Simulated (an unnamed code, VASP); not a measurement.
# RuSe2 in two plane-wave programs, part 2 of 2

One calculation is typed for both programs; each brings its own data sets and cutoff. How far apart do they land? The cell is taken from a series of VASP runs on this material, whose earlier steps may have relaxed, scaled or displaced it; both programs get it as it stands. Other levels of theory on this material are compared in a session of their own.

VASP 6.6.1 and the unnamed code.

So far. Step 2 (unnamed code: single point, PBEsol, spin-orbit coupling): The run ends at a pressure of -1.22 GPa, with forces up to 0.0033 eV/Å.

### Step 3. VASP: single point, PBEsol, spin-orbit coupling

Level of this step: PBEsol, spin-orbit coupling, no spin polarisation; plane waves and PAW (Ru_pv, Se) (VASP).

The same cell, functional, mesh and smearing now go to VASP, with its own data sets and cutoff.

Lines of VASP's logs that name or quote its potential files are left out.

INCAR

```
SYSTEM = RuSe2
PREC = Accurate
ENCUT = 400
EDIFF = 1E-08
NELM = 100
ISMEAR = 0
SIGMA = 0.02
LREAL = .FALSE.
ALGO = Normal
GGA = PS
LNONCOLLINEAR = .TRUE.
MAGMOM = 0 0 0 0 0 0 0 0 0 0 0 0 0 0 0 0 0 0 0 0 0 0 0 0 0 0 0 0 0 0 0 0 0 0 0 0
NBANDS = 128
GGA_COMPAT = .FALSE.
LASPH = .TRUE.
LSORBIT = .TRUE.
LMAXMIX = 4
LORBIT = 11
LWAVE = .FALSE.
LCHARG = .FALSE.
KPAR = 8
```

POSCAR

```
RuSe2
1.0
    5.9336000000      0.0000000000      0.0000000000
    0.0000000000      5.9336000000      0.0000000000
    0.0000000000      0.0000000000      5.9336000000
Ru Se
4 8
Direct
    0.0000000000      0.0000000000      0.0000000000
    0.5000000000      0.0000000000      0.5000000000
    0.5000000000      0.5000000000      0.0000000000
    0.0000000000      0.5000000000      0.5000000000
    0.3786884965      0.3786884965      0.3786884965
    0.1213115035      0.6213115035      0.8786884965
    0.8786884965      0.1213115035      0.6213115035
    0.6213115035      0.8786884965      0.1213115035
    0.6213115035      0.6213115035      0.6213115035
    0.8786884965      0.3786884965      0.1213115035
    0.1213115035      0.8786884965      0.3786884965
    0.3786884965      0.1213115035      0.8786884965
```

KPOINTS

```
Automatic mesh
0
Gamma
6 6 6
0 0 0
```

KPOINTS_OPT

```
points round the band edges
26
Reciprocal
  0.0000000000   0.4000000000   0.0000000000 1
  0.0000000000   0.0000000000   0.0000000000 1
 -0.0075548942   0.4000000000   0.0000000000 1
  0.0075548942   0.4000000000   0.0000000000 1
  0.0000000000   0.3924451058   0.0000000000 1
  0.0000000000   0.4075548942   0.0000000000 1
  0.0000000000   0.4000000000  -0.0075548942 1
  0.0000000000   0.4000000000   0.0075548942 1
 -0.0283308531   0.4000000000   0.0000000000 1
  0.0283308531   0.4000000000   0.0000000000 1
  0.0000000000   0.3716691469   0.0000000000 1
  0.0000000000   0.4283308531   0.0000000000 1
  0.0000000000   0.4000000000  -0.0283308531 1
  0.0000000000   0.4000000000   0.0283308531 1
 -0.0075548942   0.0000000000   0.0000000000 1
  0.0075548942   0.0000000000   0.0000000000 1
  0.0000000000  -0.0075548942   0.0000000000 1
  0.0000000000   0.0075548942   0.0000000000 1
  0.0000000000   0.0000000000  -0.0075548942 1
  0.0000000000   0.0000000000   0.0075548942 1
 -0.0283308531   0.0000000000   0.0000000000 1
  0.0283308531   0.0000000000   0.0000000000 1
  0.0000000000  -0.0283308531   0.0000000000 1
  0.0000000000   0.0283308531   0.0000000000 1
  0.0000000000   0.0000000000  -0.0283308531 1
  0.0000000000   0.0000000000   0.0283308531 1
```

The projector-augmented-wave data sets are Ru_pv and Se (PBE family, release 64).

Run with:

```bash
> mpirun -np 8 vasp_ncl
```

Numbers of over 12 decimals in the logs are rounded to 6 here.

Log:

```text
[banner, memory and clock lines left out]
running    8 mpi-ranks, on    1 nodes
 distrk:  each k-point on    1 cores,    8 groups
 distr:  one band on    1 cores,    1 groups

 POSCAR found type information on POSCAR RuSe
 POSCAR found :  2 types and      12 ions
|                                                                             |
|           W    W    AA    RRRRR   N    N  II  N    N   GGGG   !!!           |
|           W    W   A  A   R    R  NN   N  II  NN   N  G    G  !!!           |
|           W    W  A    A  R    R  N N  N  II  N N  N  G       !!!           |
|           W WW W  AAAAAA  RRRRR   N  N N  II  N  N N  G  GGG   !            |
|           WW  WW  A    A  R   R   N   NN  II  N   NN  G    G                |
|           W    W  A    A  R    R  N    N  II  N    N   GGGG   !!!           |
|                                                                             |
|     For optimal performance we recommend to set                             |
|       NCORE = 2 up to number-of-cores-per-socket                            |
|     NCORE specifies how many cores store one orbital (NPAR=cpu/NCORE).      |
|     This setting can greatly improve the performance of VASP for DFT.       |
|     The default, NCORE=1 might be grossly inefficient on modern             |
|     multi-core architectures or massively parallel machines. Do your [...]  |
|     Unfortunately you need to use the default for GW and RPA                |
|     calculations (for HF NCORE is supported but not extensively tested      |
|     yet).                                                                   |
|                                                                             |

|                                                                             |
|               ----> ADVICE to this user running VASP <----                  |
|                                                                             |
|     You enforced a specific xc type in the INCAR file but a different       |
|     [... a line on the potential file left out ...]
|     I HOPE YOU KNOW WHAT YOU ARE DOING!                                     |
|                                                                             |

 LDA part: xc-table for (Slater+PW92), standard interpolation
 POSCAR, INCAR and KPOINTS ok, starting setup
 FFT: planning ... GRIDC
 FFT: planning ... GRID_SOFT
 FFT: planning ... GRID
 WAVECAR not read
 entering main loop
       N       E                     dE             d eps       ncg     rms          rms(c)
DAV:   1     0.854167127549E+03    0.85417E+03   -0.47854E+04  7216   0.127E+03
DAV:   2    -0.797691849252E+01   -0.86214E+03   -0.82496E+03  7072   0.359E+02
DAV:   3    -0.775401065155E+02   -0.69563E+02   -0.67336E+02  7240   0.907E+01
DAV:   4    -0.796272287617E+02   -0.20871E+01   -0.20684E+01  6960   0.151E+01
DAV:   5    -0.796656445799E+02   -0.38416E-01   -0.38363E-01  7496   0.209E+00    0.280E+01
DAV:   6    -0.786681986768E+02    0.99745E+00   -0.62496E+00  6432   0.140E+01    0.108E+01
DAV:   7    -0.783200987810E+02    0.34810E+00   -0.29640E+00  6416   0.102E+01    0.988E+00
DAV:   8    -0.780115328713E+02    0.30857E+00   -0.92955E-01  6264   0.571E+00    0.654E-01
DAV:   9    -0.780118537134E+02   -0.32084E-03   -0.49244E-02  6808   0.803E-01    0.393E-01
DAV:  10    -0.780110471556E+02    0.80656E-03   -0.36928E-03  6576   0.279E-01    0.162E-01
DAV:  11    -0.780110769969E+02   -0.29841E-04   -0.54250E-04  6656   0.114E-01    0.536E-02
DAV:  12    -0.780110771159E+02   -0.11905E-06   -0.54759E-05  6464   0.389E-02    0.246E-02
DAV:  13    -0.780110781252E+02   -0.10093E-05   -0.64870E-06  6640   0.103E-02    0.110E-02
DAV:  14    -0.780110776665E+02    0.45864E-06   -0.30962E-06  6960   0.637E-03    0.302E-03
DAV:  15    -0.780110772122E+02    0.45429E-06   -0.64554E-07  6448   0.386E-03    0.131E-03
DAV:  16    -0.780110772240E+02   -0.11782E-07   -0.83948E-08  5888   0.155E-03    0.460E-04
DAV:  17    -0.780110772301E+02   -0.61154E-08   -0.76074E-09  3192   0.328E-04
   1 F= -.78011077E+02 E0= -.78011077E+02  d E =-.211990E-12  mag=    -0.0000    -0.0000     0.0000
 Start KPOINTS_OPT (optional k-point list driver)
k-point batch [1-24\26]
       N       E                     dE             ncg
DAV:   1     0.664123058232E+04   -0.82734E+04     7240
DAV:   2    -0.140820607531E+05   -0.20723E+05     7160
DAV:   3    -0.156275924331E+05   -0.15455E+04     7264
DAV:   4    -0.156731019890E+05   -0.45510E+02     7024
DAV:   5    -0.156741470846E+05   -0.10451E+01     8024
DAV:   6    -0.156741771073E+05   -0.30023E-01     7576
DAV:   7    -0.156741776684E+05   -0.56104E-03     8160
DAV:   8    -0.156741776792E+05   -0.10825E-04     7664
DAV:   9    -0.156741776794E+05   -0.17902E-06     6104
DAV:  10    -0.156741776794E+05   -0.83492E-08     4400
k-point batch [25-26\26]
       N       E                     dE             ncg
DAV:   1     0.144517221864E+05    0.40706E+03      592
DAV:   2     0.127366962651E+05   -0.17150E+04      592
DAV:   3     0.126228842682E+05   -0.11381E+03      600
DAV:   4     0.126200410038E+05   -0.28433E+01      568
DAV:   5     0.126199650936E+05   -0.75910E-01      696
DAV:   6     0.126199635232E+05   -0.15704E-02      632
DAV:   7     0.126199635038E+05   -0.19409E-04      696
DAV:   8     0.126199635032E+05   -0.59812E-06      640
DAV:   9     0.126199635032E+05   -0.10114E-07      480
DAV:  10     0.126199635032E+05   -0.31469E-09      384
```

Parts of OUTCAR (step 3):

```text
ion  position               nearest neighbor table
   1  0.000  0.000  0.000-   6 2.47   7 2.47   8 2.47  10 2.47  11 2.47  12 2.47
   2  0.500  0.000  0.500-   5 2.47   7 2.47   8 2.47   9 2.47  11 2.47  12 2.47
   3  0.500  0.500  0.000-   5 2.47   6 2.47   8 2.47   9 2.47  10 2.47  12 2.47
   4  0.000  0.500  0.500-   5 2.47   6 2.47   7 2.47   9 2.47  10 2.47  11 2.47
   5  0.379  0.379  0.379-   2 2.47   3 2.47   4 2.47   9 2.49
   6  0.121  0.621  0.879-   1 2.47   3 2.47   4 2.47  10 2.49
   7  0.879  0.121  0.621-   1 2.47   2 2.47   4 2.47  11 2.49
   8  0.621  0.879  0.121-   1 2.47   2 2.47   3 2.47  12 2.49
   9  0.621  0.621  0.621-   2 2.47   3 2.47   4 2.47   5 2.49
  10  0.879  0.379  0.121-   1 2.47   3 2.47   4 2.47   6 2.49
  11  0.121  0.879  0.379-   1 2.47   2 2.47   4 2.47   7 2.49
  12  0.379  0.121  0.879-   1 2.47   2 2.47   3 2.47   8 2.49

  LATTYP: Found a simple cubic cell.
 ALAT       =     5.9336000000

 Subroutine GETGRP returns: Found 24 space group operations
 (whereof  6 operations were pure point group operations)

The static configuration has the point symmetry S_6 .
 The point group associated with its full space group is T_h .

 Found     24 irreducible k-points:

   k-points           NKPTS =     24   k-points in BZ     NKDIM =     24   number of bands    NBANDS=    128

   dimension x,y,z NGX =    40 NGY =   40 NGZ =   40
   dimension x,y,z NGXF=    80 NGYF=   80 NGZF=   80

   ENCUT  =  400.0 eV  29.40 Ry    5.42 a.u.   9.68  9.68  9.68*2*pi/ulx,y,z

   NELECT =     104.0000    total number of electrons

 k-points in reciprocal lattice and weights: Automatic mesh
   0.00000000  0.00000000  0.00000000       0.005
   0.16666667  0.00000000  0.00000000       0.028
   0.33333333  0.00000000  0.00000000       0.028
   0.50000000  0.00000000  0.00000000       0.014
   0.16666667  0.16666667  0.00000000       0.056
   0.33333333  0.16666667  0.00000000       0.056
  -0.16666667  0.33333333  0.00000000       0.056
   0.50000000  0.16666667  0.00000000       0.028
  -0.16666667  0.50000000  0.00000000       0.028
[...]
0.50000000  0.50000000  0.33333333       0.028
   0.50000000  0.50000000  0.50000000       0.005

 average (electrostatic) potential at core
       1 -71.4535       2 -71.4535       3 -71.4535       4 -71.4535       5 -51.3738
       6 -51.3738       7 -51.3738       8 -51.3738       9 -51.3738      10 -51.3738
      11 -51.3738      12 -51.3738

 E-fermi :   7.2601

 k-point     1 :       0.0000    0.0000    0.0000
  band No.  band energies     occupation
    ...
    100       6.8344      1.00000
    101       6.8344      1.00000
    102       6.8344      1.00000
    103       6.9053      1.00000
    104       6.9053      1.00000
    105       7.3562      0.00000
    106       7.3562      0.00000
    107       9.0225      0.00000
    108       9.0225      0.00000
    109       9.0225      0.00000
    ...

 k-point     2 :       0.1667    0.0000    0.0000
  band No.  band energies     occupation
    ...
    100       6.8204      1.00000
    101       6.8930      1.00000
    102       6.8930      1.00000
    103       6.9663      1.00000
    104       6.9663      1.00000
    105       7.7094      0.00000
    106       7.7094      0.00000
    107       8.9153      0.00000
    108       8.9153      0.00000
    109       9.0237      0.00000
    ...

 k-point     3 :       0.3333    0.0000    0.0000
  band No.  band energies     occupation
    ...
    100       6.9520      1.00000
    101       7.0401      1.00000
    102       7.0401      1.00000
    103       7.1680      1.00000
    104       7.1680      1.00000
    105       8.3844      0.00000
    106       8.3844      0.00000
    107       8.7446      0.00000
    108       8.7446      0.00000
    109       9.2119      0.00000
    ...

  Total       -1.6003955     -1.6003955     -1.6003955      0.0000000      0.0000000      0.0000000
  in kB      -12.2739152    -12.2739152    -12.2739152      0.0000000      0.0000000      0.0000000
  external PRESSURE =     -12.2739152 kB  Pullay stress =       0.0000000 kB

  energy-cutoff  :      400.00
  volume of cell :      208.91
      direct lattice vectors                 reciprocal lattice vectors
     5.933600000  0.000000000  0.000000000     0.168531751  0.000000000  0.000000000
     0.000000000  5.933600000  0.000000000     0.000000000  0.168531751  0.000000000
     0.000000000  0.000000000  5.933600000     0.000000000  0.000000000  0.168531751

 POSITION                                       TOTAL-FORCE (eV/Angst)
 -----------------------------------------------------------------------------------
      0.00000      0.00000      0.00000         0.000000     -0.000000      0.000000
      2.96680      0.00000      2.96680         0.000000     -0.000000      0.000000
      2.96680      2.96680      0.00000         0.000000     -0.000000      0.000000
      0.00000      2.96680      2.96680         0.000000     -0.000000      0.000000
      2.24699      2.24699      2.24699        -0.001178     -0.001178     -0.001178
      0.71981      3.68661      5.21379         0.001178      0.001178     -0.001178
      5.21379      0.71981      3.68661        -0.001178      0.001178      0.001178
      3.68661      5.21379      0.71981         0.001178     -0.001178      0.001178
      3.68661      3.68661      3.68661         0.001178      0.001178      0.001178
      5.21379      2.24699      0.71981        -0.001178     -0.001178      0.001178
      0.71981      5.21379      2.24699         0.001178     -0.001178     -0.001178
      2.24699      0.71981      5.21379        -0.001178      0.001178     -0.001178
 -----------------------------------------------------------------------------------
    total drift:                                0.000000      0.000000      0.000000

  FREE ENERGIE OF THE ION-ELECTRON SYSTEM (eV)
  ---------------------------------------------------
  free  energy   TOTEN  =       -78.0110772301 eV

  energy  without entropy=      -78.0110772301  energy(sigma->0) =      -78.01107723

 Spin-Orbit-Coupling matrix elements
 Ion:    1  E_soc:     -0.2654571
 Ion:    2  E_soc:     -0.2654571
 Ion:    3  E_soc:     -0.2654571
 Ion:    4  E_soc:     -0.2654571
 Ion:    5  E_soc:     -0.0395403
 Ion:    6  E_soc:     -0.0395403
 Ion:    7  E_soc:     -0.0395403
 Ion:    8  E_soc:     -0.0395403
 Ion:    9  E_soc:     -0.0395403
 Ion:   10  E_soc:     -0.0395403
 Ion:   11  E_soc:     -0.0395403
 Ion:   12  E_soc:     -0.0395403

 total charge
# of ion       s       p       d       tot
------------------------------------------
    1        0.315   6.280   6.139  12.735
    2        0.315   6.280   6.139  12.735
    3        0.315   6.280   6.139  12.735
    4        0.315   6.280   6.139  12.735
    5        1.462   2.264   0.104   3.830
    6        1.462   2.264   0.104   3.830
    7        1.462   2.264   0.104   3.830
    8        1.462   2.264   0.104   3.830
    9        1.462   2.264   0.104   3.830
   10        1.462   2.264   0.104   3.830
   11        1.462   2.264   0.104   3.830
   12        1.462   2.264   0.104   3.830
--------------------------------------------------
tot         12.955  43.232  25.390  81.577

 magnetization (x)
# of ion       s       p       d       tot
------------------------------------------
    1       -0.000  -0.000   0.000  -0.000
    2        0.000   0.000  -0.000   0.000
    3       -0.000  -0.000   0.000  -0.000
    4        0.000   0.000  -0.000   0.000
    5        0.000  -0.000   0.000  -0.000
    6       -0.000   0.000  -0.000   0.000
    7        0.000  -0.000   0.000  -0.000
    8       -0.000   0.000  -0.000   0.000
    9        0.000  -0.000   0.000  -0.000
   10       -0.000   0.000  -0.000   0.000
   11        0.000  -0.000   0.000  -0.000
   12       -0.000   0.000  -0.000   0.000
--------------------------------------------------
tot         -0.000   0.000  -0.000  -0.000

 magnetization (y)
# of ion       s       p       d       tot
------------------------------------------
    1       -0.000  -0.000   0.000  -0.000
    2        0.000   0.000  -0.000   0.000
    3        0.000   0.000  -0.000   0.000
    4       -0.000  -0.000   0.000  -0.000
    5        0.000  -0.000   0.000  -0.000
    6       -0.000   0.000  -0.000   0.000
    7       -0.000   0.000  -0.000   0.000
    8        0.000  -0.000   0.000  -0.000
    9        0.000  -0.000   0.000  -0.000
   10       -0.000   0.000  -0.000   0.000
   11       -0.000   0.000  -0.000   0.000
   12        0.000  -0.000   0.000  -0.000
--------------------------------------------------
tot          0.000  -0.000  -0.000  -0.000

 magnetization (z)
# of ion       s       p       d       tot
------------------------------------------
    1       -0.000  -0.000   0.000  -0.000
    2       -0.000  -0.000   0.000  -0.000
    3        0.000   0.000  -0.000   0.000
    4        0.000   0.000  -0.000   0.000
    5        0.000  -0.000   0.000  -0.000
    6        0.000  -0.000   0.000  -0.000
    7       -0.000   0.000  -0.000   0.000
    8       -0.000   0.000  -0.000   0.000
    9        0.000  -0.000   0.000  -0.000
   10        0.000  -0.000   0.000  -0.000
   11       -0.000   0.000  -0.000   0.000
   12       -0.000   0.000  -0.000   0.000
--------------------------------------------------
tot          0.000   0.000   0.000   0.000

[... 3 further parts left out ...]
```

The run ends at a pressure of -1.23 GPa, with forces up to 0.0020 eV/Å.

### Step 4. Comparison

Known differences besides the potentials themselves: spin-orbit coupling enters by fully relativistic files in the unnamed code and inside the spheres in VASP; the data sets hold 192 valence electrons in the unnamed code (fully relativistic PAW (standard-fr) files) and 104 in VASP; the cutoff is 420 eV in the unnamed code and 400 eV in VASP; the unnamed code makes its cores anew for this functional, VASP keeps those of its PBE data sets. Total energies have different zeros and are not compared.

Compared:

```csv
quantity,unnamed code,VASP,difference
pressure (GPa),-1.22,-1.23,+0.01
gap on the k mesh (eV),0.185,0.158,+0.027
```

At this near-relaxed geometry the largest component of a force difference is 3 meV/Å. A gap on the mesh is an upper bound, since the band edges may lie between its points. The unnamed code's pressure holds a Pulay correction of 0.03 GPa; VASP's holds none.

### Step 5. Outcome

```
difference in gap on the k mesh (single point, PBEsol, spin-orbit coupling) : 0.027 eV
```

The difference in gap on the k mesh is 0.027 eV (single point, PBEsol, spin-orbit coupling), within the 0.08 eV picked in this series as the mark of a large difference. 3 further runs of this series are not shown here. Such differences can come from data sets, numerical settings and the points named under the comparisons, not from the functional's error against experiment.

### Going back: two gaps read on unlike k points

Besides its 6×6×6 mesh, VASP's effective-mass run in step 3 was given 26 more k points in KPOINTS_OPT, and its gap of 0.158 eV was read over all of them. It found its valence top at (0, 0.408, 0), off the mesh. The unnamed code's gap is read on the mesh alone, so a comparison of the two mixes the programs' difference with one of sampling.

Below, "first run" is VASP's effective-mass run in step 3. The rerun leaves KPOINTS_OPT out, so that both programs see the same points.

Started by `mpirun -np 8 vasp_ncl`, the last run ends with:

```text
DAV:  15    -0.780110772096E+02    0.45418E-06   -0.64553E-07  6448   0.386E-03    0.131E-03
DAV:  16    -0.780110772213E+02   -0.11720E-07   -0.83964E-08  5888   0.155E-03    0.460E-04
DAV:  17    -0.780110772275E+02   -0.61500E-08   -0.76127E-09  3192   0.328E-04
   1 F= -.78011077E+02 E0= -.78011077E+02  d E =-.211990E-12  mag=     0.0000     0.0000    -0.0000
```

The runs side by side:

| run | k mesh | extra k points | gap (eV) |
| --- | --- | --- | --- |
| first run | 6×6×6 | 26 | 0.158 |
| the same again | 6×6×6 | 26 | 0.158 |
| rerun | 6×6×6 | 0 | 0.188 |

The first run was on 8 MPI ranks of Intel Xeon Platinum 8488C (Sapphire Rapids), shared host. The later ones used another build of VASP 6.6.1, on AMD EPYC (Zen 3 and Zen 4) in virtual machines on shared hosts, so their times compare only roughly.

On the mesh alone VASP's gap is 0.188 eV. The first run's 0.158 eV is the better estimate of the gap itself, since it saw more of the zone, but only the rerun's can be set beside the unnamed code's (differences are the unnamed code less VASP):

| gap (eV) | unnamed code | VASP, first | VASP, rerun | difference, first | difference, rerun |
| --- | --- | --- | --- | --- | --- |
| PBEsol with spin-orbit coupling effective-mass run (step 3) | 0.185 | 0.158 | 0.188 | +0.027 | -0.003 |

For this pair, the last column replaces the difference in the gap given above, and any verdict drawn from it.

[Lines on the potential files, build, host, timing and source positions are cut from VASP's logs without a mark.]

[Logs are printed without paths, hosts, clocks, repeated set-up lines and the standing remarks that a program may print on its own settings, such as how far it seeks lower states.]

[Hosts, paths, dates, database ids (printed as entryN), source tags and the programs' standing remarks are cut or masked in the printed files.]
